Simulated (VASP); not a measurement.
# PbS (Galena) (Fm-3m) in VASP: G0W0 quasiparticle levels with LDA

Aim: the G0W0 quasiparticle levels of PbS (Galena) with LDA.

All numbers are computed with VASP 6.6.1; they aren't measurements. Logs are shortened: lines on timing, memory, paths and dates and some standing lists are left out, and cuts for length are marked.

**1. The cell of the first run**

Symmetry: Fm-3m, No. 225, cubic system. Conventional cell: a = 5.941 Å, b = 5.941 Å, c = 5.941 Å, α = 90.00°, β = 90.00°, γ = 90.00°. Pb (site symmetry m-3m) has 6 S at 2.97 Å within 3.9 Å. S (site symmetry m-3m) has 6 Pb at 2.97 Å within 3.9 Å.

**2. G0W0 quasiparticle levels, LDA**

The input, POSCAR:

```
PbS
1.0
    0.0000000000      2.9705683225      2.9705683225
    2.9705683225      0.0000000000      2.9705683225
    2.9705683225      2.9705683225      0.0000000000
Pb S
1 1
Direct
    0.0000000000      0.0000000000      0.0000000000
    0.5000000000      0.5000000000      0.5000000000
```

The input, INCAR.step1:

```
PREC = Accurate
ENCUT = 500
EDIFF = 1E-8
ISMEAR = 0
SIGMA = 0.01
LREAL = False
LASPH = True
NELM = 80
ALGO = Normal
LWAVE = True
LCHARG = False
```

The input, INCAR.step2:

```
PREC = Accurate
ENCUT = 500
EDIFF = 1E-8
ISMEAR = 0
SIGMA = 0.01
LREAL = False
LASPH = True
NELM = 1
ALGO = Exact
LWAVE = True
LCHARG = False
NBANDS = 71
LOPTICS = True
ISTART = 1
```

The input, INCAR.step3:

```
PREC = Accurate
ENCUT = 500
EDIFF = 1E-8
ISMEAR = 0
SIGMA = 0.01
LREAL = False
LASPH = True
ALGO = EVGW0
LWAVE = False
LCHARG = False
NELMGW = 1
NBANDS = 71
ENCUTGW = 80.0
NOMEGA = 48
PRECFOCK = Fast
ISTART = 1
NBANDSGW = 19
```

The input, KPOINTS:

```
regular mesh
0
Gamma
  4 4 4
```

Potentials or basis: VASP PAW LDA potentials, release 64 (Pb_d_GW, S_GW).

On the command line:

```
cat potpaw_LDA.64/Pb_d_GW/POTCAR potpaw_LDA.64/S_GW/POTCAR > POTCAR
cp INCAR.step1 INCAR
mpirun -np 1 vasp_std > vasp.out
cp INCAR.step2 INCAR
mpirun -np 1 vasp_std > vasp.out
cp INCAR.step3 INCAR
mpirun -np 1 vasp_std > vasp.out
```

OUTCAR:

```text
PREC = Accurate
   ENCUT = 500
   EDIFF = 1E-8
   ISMEAR = 0
   LREAL = False
   LASPH = True
   NELMGW = 1
   ENCUTGW = 80.0
   PRECFOCK = Fast
   ISTART = 1

 ion  position               nearest neighbor table
   1  0.000  0.000  0.000-
   2  0.500  0.500  0.500-

  LATTYP: Found a face centered cubic cell.
 ALAT       =     5.9411366450

  Lattice vectors:

 A1 = (   0.0000000000,   2.9705683225,   2.9705683225)
 A2 = (   2.9705683225,   0.0000000000,   2.9705683225)
 A3 = (   2.9705683225,   2.9705683225,   0.0000000000)

Analysis of symmetry for initial positions (statically):
=====================================================================
 Subroutine PRICEL returns:
 Original cell was already a primitive cell.

 Routine SETGRP: Setting up the symmetry group for a
 face centered cubic supercell.

 Subroutine GETGRP returns: Found 48 space group operations
 (whereof 48 operations were pure point group operations)
 out of a pool of 48 trial point group operations.

The static configuration has the point symmetry O_h .

Analysis of symmetry for dynamics (positions and initial velocities):
=====================================================================
 Subroutine PRICEL returns:
 Original cell was already a primitive cell.

 Routine SETGRP: Setting up the symmetry group for a
 face centered cubic supercell.

 Subroutine GETGRP returns: Found 48 space group operations
 (whereof 48 operations were pure point group operations)
 out of a pool of 48 trial point group operations.

The dynamic configuration has the point symmetry O_h .

 Subroutine INISYM returns: Found 48 space group operations
 (whereof 48 operations are pure point group operations),
 and found     1 'primitive' translations

----------------------------------------------------------------------------------------

                                     Primitive cell

  volume of cell :      52.4262

  direct lattice vectors                    reciprocal lattice vectors
     0.000000000  2.970568323  2.970568323    -0.168317960  0.168317960  0.168317960
     2.970568323  0.000000000  2.970568323     0.168317960 -0.168317960  0.168317960
     2.970568323  2.970568323  0.000000000     0.168317960  0.168317960 -0.168317960

  length of vectors
     4.201018010  4.201018010  4.201018010     0.291535258  0.291535258  0.291535258

  position of ions in fractional coordinates (direct lattice)
     0.000000000  0.000000000  0.000000000
     0.500000000  0.500000000  0.500000000

  ion indices of the primitive-cell ions
   primitive index   ion index
                 1           1
                 2           2

----------------------------------------------------------------------------------------

 KPOINTS: regular mesh

Automatic generation of k-mesh.
 Grid dimensions read from file:
 generate k-points for:    4    4    4

 Generating k-lattice:

  Cartesian coordinates                     Fractional coordinates (reciprocal lattice)
    -0.042079490  0.042079490  0.042079490     0.250000000  0.000000000  0.000000000
     0.042079490 -0.042079490  0.042079490     0.000000000  0.250000000  0.000000000
     0.042079490  0.042079490 -0.042079490     0.000000000  0.000000000  0.250000000

  Length of vectors
     0.072883815  0.072883815  0.072883815

  Shift w.r.t. Gamma in fractional coordinates (k-lattice)
     0.000000000  0.000000000  0.000000000

 Subroutine IBZKPT returns following result:
 ===========================================

 Found      8 irreducible k-points:

 Following reciprocal coordinates:
            Coordinates               Weight
  0.000000  0.000000  0.000000      1.000000
  0.250000  0.000000  0.000000      8.000000
  0.500000  0.000000  0.000000      4.000000
  0.250000  0.250000  0.000000      6.000000
  0.500000  0.250000  0.000000     24.000000
 -0.250000  0.250000  0.000000     12.000000
  0.500000  0.500000  0.000000      3.000000
 -0.250000  0.500000  0.250000      6.000000
   k-points           NKPTS =      8   k-points in BZ     NKDIM =     64   number of bands    NBANDS=     71
   number of dos      NEDOS =    301   number of ions     NIONS =      2
   total plane-waves  NPLWV =  32768
   dimension x,y,z NGX =    32 NGY =   32 NGZ =   32
   dimension x,y,z NGXF=    64 NGYF=   64 NGZF=   64
   ions per type =               1   1
   NGX,Y,Z   is equivalent  to a cutoff of  12.66, 12.66, 12.66 a.u.
   NGXF,Y,Z  is equivalent  to a cutoff of  25.33, 25.33, 25.33 a.u.
 SYSTEM =  unknown system
   PREC   = accura    normal or accurate (medium, high low for compatibility)
   ISTART =      1    job   : 0-new  1-cont  2-samecut
   ICHARG =      0    charge: 1-file 2-atom 10-const
   ISPIN  =      1    spin polarized calculation?
   LNONCOLLINEAR =      F non collinear calculations
   LSORBIT =      F    spin-orbit coupling
   LASPH  =      T    aspherical Exc in radial PAW
   ENCUT  =  500.0 eV  36.75 Ry    6.06 a.u.   7.66  7.66  7.66*2*pi/ulx,y,z
   NELM   =     60;   NELMIN=  2; NELMDL=  0     # of ELM steps
   EDIFF  = 0.1E-07   stopping-criterion for ELM
   LREAL  =      F    real-space projection
   EDIFFG = 0.1E-06   stopping-criterion for IOM
   NSW    =      0    number of steps for IOM
   IBRION =     -1    ionic relax: 0-MD 1-quasi-New 2-CG
   NFREE  =      0    steps in history (QN), initial steepest desc. (CG)
   ISIF   =      0    stress and relaxation
   ISYM   =      3    0-nonsym 1-usesym 2-fastsym
   POTIM  = 0.5000    time-step for ionic-motion
   TEBEG  =    0.0;   TEEND  =   0.0 temperature during run
   PSTRESS=    0.0 pullay stress
   NELECT =      22.0000    total number of electrons
   NUPDOWN=      -1.0000    fix difference up-down
   EMIN   =  10.00;   EMAX   =-10.00  energy-range for DOS
   EFERMI =   0.00;   METHOD = LEGACY
   ISMEAR =     0;   SIGMA  =   0.01  broadening in eV -4-tet -1-fermi 0-gaus
   EFERMI_NEDOS =   21; number of points for ismear=-14 and -15
   IALGO  =     38    algorithm
   IMIX   =      4    mixing-type and parameters
     AMIX     =   0.40;   BMIX     =  1.00
     AMIX_MAG =   1.60;   BMIX_MAG =  1.00
  volume/ion in A,a.u.               =      26.21       176.89
  Fermi-wavevector in a.u.,A,eV,Ry     =   1.225649  2.316141 20.438888  1.502216
  Thomas-Fermi vector in A             =   2.360679
   LORBIT       =      0    0 simple, 1 ext, 2 COOP (PROOUT), +10 PAW based schemes
   GGA     = CA    functional components
   LHFCALC =     T    Hartree Fock is set to
   PRECFOCK=fast      Normal, Fast or Accurate (Low or Medium for compatibility)
   ENCUT4O =  -1.0   cutoff for four orbital integrals eV
   NKREDX  =     1    reduce k-point grid by
   NKREDY  =     1    reduce k-point grid by
   NKREDZ  =     1    reduce k-point grid by
   AEXX    =    1.0000 exact exchange contribution
   HFSCREEN=    0.0000 screening length (either q_TF or 0.3 A-1)
   HFSCREENC=   0.0000 screening length for correlation (either q_TF or 0.3 A-1)
   ENCUTFOCK=  -1.0 apply spherical cutoff to Coloumb kernel
   IVDW    =     0    specifies the selected vdW correction
   LEPSILON=     F    determine dielectric tensor
   LRPA    =     F    only Hartree local field effects (RPA)
   LRPAFORCE           =     F    calculate RPA forces
   ENCUTGW             =  80.0    cutoff for response function in eV
   ENCUTGWSOFT         =  64.0    soft cutoff for Coulomb kernel in GW response function in eV
   ENCUTLF             =  -1.0    cutoff for local field effects
   NELMGW              =     1    number of iterations in solving QP/BSE equation
   NELMHF              =     1    number of iterations in the inner HF iteration
   NKREDLFX            =     1    NKREDLFY  =   1   NKREDLFZ  =   1
 non-spin polarized calculation
 Gauss-broadening in eV      SIGMA  =   0.01
  energy-cutoff  :      500.00
  volume of cell :       52.43
 maximum number of plane-waves:      1363
 NGX is ok and might be reduce to    32
  NGX = 18; NGY = 18; NGZ = 18
   NGX = 15   NGY = 15   NGZ = 15
 maximum number of plane-waves:        92
 NGX is ok and might be reduce to    14

 QP shifts <psi_nk| G(iteration)W_0 |psi_nk>: iteration 1
 for sc-GW calculations column KS-energies equals QP-energies in previous step
 and V_xc(KS)=  KS-energies - (<T + V_ion + V_H > + <T+V_H+V_ion>^1  + <V_x>^1)

 k-point   1 :       0.0000    0.0000    0.0000
  band No.  KS-energies  QP-energies   sigma(KS)   V_xc(KS)     V^pw_x(r,r')   Z            occupation Imag(sigma)

      1    -135.2981    -163.0988     -29.2253       6.2320     -36.1242       0.7841       2.0000       1.1861
      2     -13.2277     -21.7570     -20.4368      -9.8286     -25.1833       0.8040       2.0000       1.0854
      3     -13.2277     -21.7570     -20.4368      -9.8286     -25.1833       0.8040       2.0000       1.0854
      4     -13.2277     -21.7570     -20.4368      -9.8286     -25.1833       0.8040       2.0000       1.0854
      5     -13.2187     -21.7568     -20.4971      -9.8739     -25.2938       0.8037       2.0000       1.1104
      6     -13.2187     -21.7568     -20.4971      -9.8739     -25.2938       0.8037       2.0000       1.1104
[... 11 lines left out ...]
     18      11.9445      12.7459      -6.1197      -7.0670      -1.7882       0.8459       0.0000      -0.9067
     19      12.5125      13.4367      -9.2202     -10.3237      -5.1512       0.8376       0.0000      -0.8853

 k-point   2 :       0.2500    0.0000    0.0000
  band No.  KS-energies  QP-energies   sigma(KS)   V_xc(KS)     V^pw_x(r,r')   Z            occupation Imag(sigma)

      1    -135.2980    -163.1133     -29.2253       6.2330     -36.1242       0.7844       2.0000       1.1860
      2     -13.2361     -21.7669     -20.4653      -9.8636     -25.2562       0.8047       2.0000       1.1157
      3     -13.2361     -21.7669     -20.4653      -9.8636     -25.2562       0.8047       2.0000       1.1157
      4     -13.2257     -21.7576     -20.4346      -9.8280     -25.1820       0.8044       2.0000       1.0882
      5     -13.2025     -21.7546     -20.4838      -9.8452     -25.2426       0.8039       2.0000       1.0899
      6     -13.2025     -21.7546     -20.4838      -9.8452     -25.2426       0.8039       2.0000       1.0899
[... 11 lines left out ...]
     18      15.1796      16.1820      -7.5234      -8.7012      -2.9882       0.8510       0.0000      -1.1578
     19      15.4882      16.7304      -9.3227     -10.7891      -4.6825       0.8471       0.0000      -1.2587
[... 96 lines left out ...]
      1    -135.2979    -163.1162     -29.2253       6.2333     -36.1241       0.7845       2.0000       1.1860
      2     -13.3732     -21.5593     -20.1632      -9.9807     -25.1279       0.8039       2.0000       1.2534
      3     -13.2540     -21.7588     -20.3929      -9.8205     -25.1425       0.8044       2.0000       1.0920
      4     -13.1923     -21.7552     -20.5311      -9.8777     -25.3264       0.8038       2.0000       1.1086
      5     -13.1653     -21.7479     -20.5187      -9.8393     -25.2618       0.8036       2.0000       1.0779
      6     -13.1653     -21.7479     -20.5187      -9.8393     -25.2618       0.8036       2.0000       1.0779
[... 11 lines left out ...]
     18      15.5830      17.1517      -8.9612     -10.8355      -4.1664       0.8370       0.0000      -1.2311
     19      15.7808      16.7697      -8.5946      -9.7522      -4.0267       0.8542       0.0000      -1.1628

 k-point   8 :      -0.2500    0.5000    0.2500
  band No.  KS-energies  QP-energies   sigma(KS)   V_xc(KS)     V^pw_x(r,r')   Z            occupation Imag(sigma)

      1    -135.2980    -163.1099     -29.2253       6.2330     -36.1242       0.7844       2.0000       1.1860
      2     -13.3287     -21.6073     -20.2516      -9.9567     -25.1761       0.8041       2.0000       1.2182
      3     -13.2170     -21.7643     -20.5043      -9.8806     -25.3108       0.8045       2.0000       1.1255
      4     -13.2110     -21.7543     -20.4532      -9.8298     -25.1998       0.8042       2.0000       1.0854
      5     -13.2110     -21.7543     -20.4532      -9.8298     -25.1998       0.8042       2.0000       1.0854
      6     -13.1653     -21.7472     -20.5187      -9.8393     -25.2619       0.8036       2.0000       1.0779
[... 11 lines left out ...]
     18      15.5709      17.1622      -8.9438     -10.8455      -4.1516       0.8368       0.0000      -1.2248
     19      16.2067      17.6167      -9.6649     -11.3362      -4.9603       0.8436       0.0000      -1.2237
```

Run time: 3.9 min. Hardware: 1 thread of Intel Xeon 6975P-C, shared host; peak memory 0.58 GiB.

Results:

```
Band gap on the k mesh, mean-field level : 0.22 eV, direct
Quasiparticle gap                        : 1.15 eV
Least direct quasiparticle gap           : 1.15 eV
```

Mean-field levels at points of the mesh, in eV from the valence-band top:
```tsv
k point	band 7	band 8	band 9	band 10	band 11	band 12	band 13	band 14	band 15
(0.00, 0.00, 0.00)	-13.53	-6.09	-2.14	-2.14	-2.14	5.06	5.06	5.06	6.63
(0.50, 0.00, 0.00)	-12.25	-8.90	-1.73	-1.73	0.00	0.22	1.84	1.84	8.47
(0.50, 0.50, 0.00)	-11.82	-7.27	-5.22	-3.43	-3.43	3.74	5.45	5.54	5.54
```

Caveat: the k points lie up to 0.46 Å⁻¹ apart; screening cutoff and mesh are small and nothing is extrapolated, so the quasiparticle values aren't converged; spin-orbit coupling is left out, which moves the levels of the heavy elements. A k mesh can miss the band edges.

Checking the settings:

There is a warning in the output of the VASP run above:

```
Automatic setting of frequency mesh for GW failed. Frequency mesh
properly not suitable for determining QP energies. Consider
increasing number of kpoints.
```

The frequency grid, with NOMEGA = 48 and OMEGAMAX left to VASP, is too coarse for a Kohn–Sham gap of 0.22 eV. The warning speaks of k-points, but it appears when OMEGAMAX/NOMEGA is more than about half the Kohn–Sham gap, and a denser frequency grid ends it on the same k mesh.

So the calculation was run again with these lines in the INCAR, all else as before:

```
NOMEGA = 304
OMEGAMAX = 30
```

The warning no longer appears. A third run, with NOMEGA = 464, tests whether that is enough.

|  | first run | second run | third run |
| --- | --- | --- | --- |
| quasiparticle gap (eV) | 1.15 | 0.47 | 0.47 |

The coarse grid made the gap 0.68 eV too wide. Refining further doesn't move it, so about 0.47 eV is the value to keep from these settings. The k mesh, the bands and the response cutoff are unchanged, so this says nothing about their convergence.

All runs used VASP 6.6.1, the later ones in a build with local bug fixes that don't change this comparison. The second took 138 s on one core of an Intel Xeon 6975P-C, on a shared host.
